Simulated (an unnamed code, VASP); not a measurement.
# AgCl: VASP beside the unnamed code, part 2 of 2

One calculation is typed for both programs; each brings its own data sets and cutoff. How far apart do they land?

VASP 6.6.1 and the unnamed code.

So far: Starting point; VASP: G0W0 gap, PBE.

In doubt: one-shot GW on d or f shells is unsure, so the values of those runs are not to be relied on.

### 3. The unnamed code: G0W0 gap, PBE

Level of this step: the unnamed code beside VASP: G0W0 on Kohn-Sham DFT, plane waves, PBE, G0W0 (unnamed code).

The unnamed code runs on its default PAW (the set named soft_2) files.

The same cell, functional and mesh now go to the unnamed code, which takes its cutoff from its data sets.

The input, input.yaml:

```yaml
crystal:
  lattice:
    - [0.0, 2.7726629968, 2.7726629968]
    - [2.7726629968, 0.0, 2.7726629968]
    - [2.7726629968, 2.7726629968, 0.0]
  atoms:
    - { symbol: Ag, position: [0.0, 0.0, 0.0] }
    - { symbol: Cl, position: [0.5, 0.5, 0.5] }
hamiltonian:
  xc: pbe
  pseudopotentials: { kind: paw }
kpoints:
  mp_grid: { grid: [6, 6, 6] }
scf:
  occupations: { method: fixed }
gw:
  n_empty_bands: 95
  ecut_chi: 100.0
  qp_bands: [v2, c2]
  qp_kpoints: band_edges
  screening: { model: contour_deformation }
```

Launch:

```
$ dft run input.yaml --threads 4 --pin off --max-ram 9216MiB --backend cpu --events-out ev --progress --plain --runs-dir out
```

Numbers of over 12 decimals in the logs are rounded to 6 here.

Log:

```text
Engine: dft, aarch64-unknown-linux-gnu
Pseudopotentials: kind: paw
Pseudopotential: Ag, paw, valence charge 19, recommended cutoff 420 eV (normal), Ag.paw
Pseudopotential: Cl, paw, valence charge 7, recommended cutoff 420 eV (normal), Cl.paw
Functional definition: PBE
  parameter kappa = 0.804
  parameter beta = 0.066725
  exchange = pbe_x(kappa = kappa, mu = beta*pi^2/3)
  correlation = pbe_c(beta = beta)
Crystal: 2 atoms, lattice volume = 42.631 Å³
Basis set: ecut = 420 eV, 869 PW (Γ)
Bands: 17, of which v1, the nominal top of the filled ones, is band 13 counted from 1 (12 counted from 0)
Symmetry: 48 space group operations
Space group: Fm-3m (ITA 225), of the structure as read, at distance tolerance 3.5e-5 Å
k-points: 16 of 216
Non-local potential: Ag, projectors of the file, l = 0: 3, l = 1: 2, l = 2: 2, l = 3: 1
Non-local potential: Cl, projectors of the file, l = 0: 2, l = 1: 2, l = 2: 2
PAW form: soft (Blöchl's): semilocal exchange-correlation on the pseudo side does not see the compensation charge
PAW one-centre angular grid: Ag, 590 points (default); XC on 64 Gauss nodes
PAW one-centre angular grid: Cl, 110 points (default); XC on 64 Gauss nodes
Initial density: superposition of atomic densities (neutral atoms: chi_scale 0, normalization atom), corrected by the library's trained network
Initial wavefunctions: pseudopotential atomic-orbital guess
Functional: x = pbe(κ = 0.804, μ = 0.219515), c = pbe(β = 0.066725)
SCF iter   1: F=—  HF=-8670.889781 eV  |F-HF|=—  |Δ(HF+E_count)|=         —  Δρ=5.66e-4  dr2=8.37e-5  ethr=1.77e-3  ⟨swp⟩=4.8  Hψ=1122  notcnv=0  defer=27
preconditioner: auto → none  [insulator: Δε(μ)=0.906 eV  Ē_g=10.938 eV  n_scr=14 (ndim 8)  ℏωp=24.1 eV  f_vac=0.036  ε∞_Penn≈5.9]
SCF iter   2: F=—  HF=-8670.890445 eV  |F-HF|=—  |Δ(HF+E_count)|=   6.64e-4  Δρ=2.27e-4  dr2=1.42e-5  ethr=3.22e-7  ⟨swp⟩=3.0  Hψ=719  notcnv=0  defer=30
SCF iter   3: F=—  HF=-8670.890455 eV  |F-HF|=—  |Δ(HF+E_count)|=   1.01e-5  Δρ=1.25e-4  dr2=2.53e-6  ethr=5.46e-8  ⟨swp⟩=2.0  Hψ=405  notcnv=0  defer=30
SCF iter   4: F=—  HF=-8670.890461 eV  |F-HF|=—  |Δ(HF+E_count)|=   6.38e-6  Δρ=4.58e-5  dr2=3.31e-7  ethr=9.72e-9  ⟨swp⟩=2.0  Hψ=389  notcnv=0  defer=30
iter 5 did not close the SCF: its close was put off for the readings that it lacked (scf_convergence_deferred on its scf_iter line)
SCF iter   5: F=-8670.890463 eV  HF=-8670.890463 eV  |F-HF|=6.86e-8  |Δ(HF+E_count)|=   1.23e-6  Δρ=9.76e-6  dr2=1.42e-8  ethr=1.27e-9  ⟨swp⟩=2.0  Hψ=415  notcnv=0  defer=32
SCF iter   6: F=-8670.890463 eV  HF=-8670.890463 eV  |F-HF|=2.19e-8  |Δ(HF+E_count)|=   8.36e-8  Δρ=9.30e-6  dr2=3.14e-8  ethr=5.45e-11  ⟨swp⟩=4.2  Hψ=1146  notcnv=0
SCF 1 converged in 6 iterations: F = -8670.890463 eV  dr2 = 3.14e-8
  greatest PAW one-centre occupation: 1.000 electrons in one spin orbital (limit 2), on the Ag atom at site 0 (counted from 0), in its partial waves of l = 0
NSCF: frozen V_eff on 16 k-points
G₀W₀ screening: q 1/16
G₀W₀ screening: q 2/16 (q-point 6)
G₀W₀ screening: q 3/16 (q-point 7)
G₀W₀ screening: q 4/16 (q-point 8)
G₀W₀ screening: q 5/16 (q-point 11)
G₀W₀ screening: q 6/16 (q-point 14)
G₀W₀ screening: q 7/16 (q-point 15)
G₀W₀ screening: q 8/16 (q-point 9)
G₀W₀ screening: q 9/16 (q-point 12)
G₀W₀ screening: q 10/16 (q-point 16)
G₀W₀ screening: q 11/16 (q-point 2)
G₀W₀ screening: q 12/16 (q-point 3)
G₀W₀ screening: q 13/16 (q-point 5)
G₀W₀ screening: q 14/16 (q-point 10)
G₀W₀ screening: q 15/16 (q-point 4)
G₀W₀ screening: q 16/16 (q-point 13)
G₀W₀ self-energy: k 1/9
G₀W₀ self-energy: k 2/9
G₀W₀ self-energy: k 3/9
G₀W₀ self-energy: k 4/9
G₀W₀ self-energy: k 5/9
G₀W₀ self-energy: k 6/9
G₀W₀ self-energy: k 7/9
G₀W₀ self-energy: k 8/9
G₀W₀ self-energy: k 9/9
NSCF: frozen V_eff on 1 k-points
NSCF: frozen V_eff on 1 k-points
SCF converged after 6 iterations
Free energy (F): -8670.890463 eV
Harris-Foulkes:  -8670.890463 eV  (|F-HF|=2.19e-8)
Internal energy: -8670.890463 eV  (E = F + TS)
E sigma→0 (E₀):  -8670.890463 eV
Fermi energy:    8.112693 eV
--- Per-component energies (eV) ---
  E_band       = -358.256188
  E_kinetic    = 689.410102
  E_local      = -3209.791652  (includes V_loc(G=0)·N_el)
  E_nonlocal   = 112.623224
  E_hartree    = 1408.798407
  E_xc         = -290.095079
  E_vxc        = -354.328440  (∫ρ·V_xc dr)
  E_paw        = -4564.835629  (= ΣΔE_a)
  E_vpaw       = -413.778341  (= ΣTr[D̂ρ^β])
  E_aug_tail   = 0.000409  (compensation charges beyond the density's cutoff)
  E_ewald      = -2817.000242
  E_smearing   = -0.000000  (= −TS)
  E_closure    = -0.000000  (closes the sum)
  Σ components = -8670.890463   (vs F -8670.890463, Δ=0.00e0)
--- Band table (eV; the first three rows and the last of 16) ---
  k-point 0: bands = [... 9 lower, 5.7095, 5.7925, 5.7925, 5.7925, 9.0237, 18.8090, 18.8090, 18.8090]
  k-point 1: bands = [... 9 lower, 5.7596, 6.0033, 6.8147, 6.8147, 10.1610, 16.9456, 18.1410, 18.1410]
  k-point 2: bands = [... 9 lower, 5.9409, 6.2201, 7.7277, 7.7277, 11.8054, 15.1228, 16.4374, 16.4374]
  k-point 15: bands = [... 9 lower, 6.1475, 6.1550, 6.1790, 6.8049, 11.6791, 15.8847, 16.2725, 17.0214]
--- G₀W₀: contour deformation, 7 samples at zero and on the imaginary axis and 4 off it, 216 q-points, 95 empty bands' worth ---
  eigenvalues of the whole cell's RPA ε∞ on this k-mesh (on a slab, of 1 + 4πα/V) = 4.9675, 4.9675, 4.9675; static W/v taken at q = 0 is 0.201307
  bands read: the sum over 108 bands ends inside a degenerate multiplet in 2 slots, whose members it reads at an even weight; the widest, k=1: bands 108 to 109 (counted from 1) at 1/2 each
  gw.qp_kpoints: band_edges: 9 of 16 stored k-points solved, in 1 pass; an edge of the gap read off the rows below is read off those points alone
    valence top: of the k-points left out ik 11 came nearest to being solved in a further pass, in band 13 (counted from 1, as in the quasiparticle table): it holds the edge there only if its correction is more favourable than any solved in that band by at least 0.574 eV; those differ by 0.279 eV
    conduction bottom: of the k-points left out ik 4 came nearest to being solved in a further pass, in band 14 (counted from 1, as in the quasiparticle table): it holds the edge there only if its correction is more favourable than any solved in that band by at least 1.496 eV; those differ by 0.344 eV
    ik  band        ε_KS         Σx   Σc(E_QP)       V_xc       Z   E_QP_lin       E_QP  E_QP is
     0    12      5.7925   -20.9513     3.3281   -16.8670  0.7377     5.0241     5.0365  root
     0    13      5.7925   -20.9513     3.3281   -16.8670  0.7377     5.0241     5.0365  root
     0    14      9.0237    -8.2955    -3.8148   -12.4499  0.8125     9.3643     9.3634  root
     0    15     18.8090    -7.9503    -4.7167   -13.3447  0.7705    19.4954    19.4867  root
     1    12      6.8147   -28.3262     4.2169   -23.2553  0.7453     5.9438     5.9608  root
     1    13      6.8147   -28.3262     4.2169   -23.2553  0.7453     5.9438     5.9608  root
     1    14     10.1610    -9.3383    -3.7745   -13.5239  0.8033    10.5739    10.5722  root
     1    15     16.9456    -6.8441    -4.6145   -11.9394  0.7809    17.4303    17.4264  root
     2    12      7.7277   -29.6404     4.0630   -24.7779  0.7578     6.9163     6.9281  root
     2    13      7.7277   -29.6404     4.0630   -24.7779  0.7578     6.9163     6.9281  root
     2    14     11.8054    -8.3441    -4.0387   -12.8101  0.7991    12.2352    12.2327  root
     2    15     15.1228    -7.6791    -4.8746   -13.1218  0.7658    15.6958    15.6908  root
     3    12      8.1127   -30.3425     4.0279   -25.5425  0.7620     7.3306     7.3406  root
     3    13      8.1127   -30.3425     4.0279   -25.5425  0.7620     7.3306     7.3406  root
     3    14     12.3462    -5.7580    -3.9354    -9.9409  0.8152    12.5944    12.5937  root
     3    15     14.6545    -9.9854    -5.4114   -16.1599  0.7305    15.4318    15.4177  root
     6    12      7.5392   -30.4882     4.2758   -25.3571  0.7558     6.6694     6.6840  root
     6    13      7.6259   -30.0395     4.1805   -25.0310  0.7565     6.7847     6.7979  root
     6    14     12.8125    -8.0792    -4.3643   -12.9777  0.7908    13.3517    13.3467  root
     6    15     13.8717    -7.5020    -4.4402   -12.4529  0.7856    14.3873    14.3824  root
     7    12      7.0410   -30.3778     4.4403   -25.0449  0.7484     6.1303     6.1484  root
     7    13      8.0577   -30.3786     4.0568   -25.5401  0.7615     7.2655     7.2760  root
     7    14     12.9500    -8.5773    -4.2238   -13.2886  0.7882    13.4417    13.4375  root
     7    15     14.0283    -7.6103    -4.7019   -12.8965  0.7772    14.6196    14.6126  root
[...]
10    12      6.6294   -30.8262     4.7526   -25.1371  0.7396     5.6700     5.6930  root
    10    13      6.6517   -32.8361     5.0887   -26.7751  0.7377     5.6541     5.6794  root
    10    14     11.3005    -8.1743    -4.3362   -13.1016  0.8019    11.8961    11.8916  root
    10    15     15.6118    -7.8506    -4.3395   -12.6497  0.7855    16.0748    16.0714  root
    12    12      6.1548   -35.4777     5.6710   -28.7091  0.7341     5.0237     5.0571  root
    12    13      6.2396   -35.5672     5.7758   -28.7568  0.7251     5.1710     5.2050  root
    12    14     10.4893    -7.6519    -4.2805   -12.4782  0.8094    11.0383    11.0351  root
    12    15     16.0766    -9.0092    -3.9322   -13.4017  0.7983    16.5394    16.5369  root
```

Wall time 20 s (4 threads of Arm Neoverse V1, shared host); peak memory 0.35 GiB.

In the SCF lines HF is the Harris–Foulkes energy and dr2 the Hartree energy of the density residual, in eV; the loop may stop once dr2 is under the threshold and the program's other checks hold. Hψ counts applications of the Hamiltonian.

### 4. Comparison

Known differences besides the potentials themselves: the two programs' PAW sets differ in cores and partial waves; the data sets hold 26 valence electrons in the unnamed code (default PAW (the set named soft_2) files) and 18 in VASP; the cutoff is 420 eV in the unnamed code and 300 eV in VASP; VASP leaves aspherical gradient terms in its spheres out (LASPH is not set), the unnamed code keeps them; the unnamed code integrates over frequency by contour deformation, VASP on a grid of NOMEGA points. Total energies have different zeros and are not compared.

Compared:

```tsv
quantity	unnamed code	VASP	difference
G0W0 gap on the mesh (eV)	2.03	2.26	-0.23
PBE gap under it (eV)	0.91	0.89	+0.02
```

### 5. Other set-ups

Further runs change the set-up of one program: the unnamed code's method, potentials or start, or VASP's data sets, cutoff or form of LDA. The table gives the unnamed code less VASP for each quantity, since a change that brings one quantity closer may part another.

```tsv
run	G0W0 gap on the mesh (eV)	PBE gap under it (eV)
as above	-0.23	0.019
The unnamed code's larger PAW set (cutoff 900 eV)	-0.20	0.024
norm-conserving potentials (cutoff 960 eV)	-0.21	0.021
```

Wall times of the further runs, in the table's order: the unnamed code 45 s and the unnamed code 44 s, on 4 threads of Arm Neoverse V1, shared host.

### 6. Summary of results

| Property | Result |
| --- | --- |
| difference in G0W0 gap on the mesh (G0W0 gap, PBE) | -0.23 eV |

What this shows: The difference in G0W0 gap on the mesh is -0.23 eV (G0W0 gap, PBE), beyond the 0.15 eV picked in this series as the mark of a large difference. G0W0 gap, PBE, the unnamed code's larger PAW set (cutoff 900 eV): the difference in PBE gap under it goes from 0.019 to 0.024 eV. How closely two codes agree says nothing of how well the functional describes the real material.

[Lines on the potential files, build, host, timing and source positions are cut from VASP's logs without a mark.]

[Logs are printed without paths, hosts, clocks, repeated set-up lines and the standing remarks that a program may print on its own settings, such as how far it seeks lower states.]

[Hosts, paths, dates, database ids (printed as entryN), source tags and the programs' standing remarks are cut or masked in the printed files.]
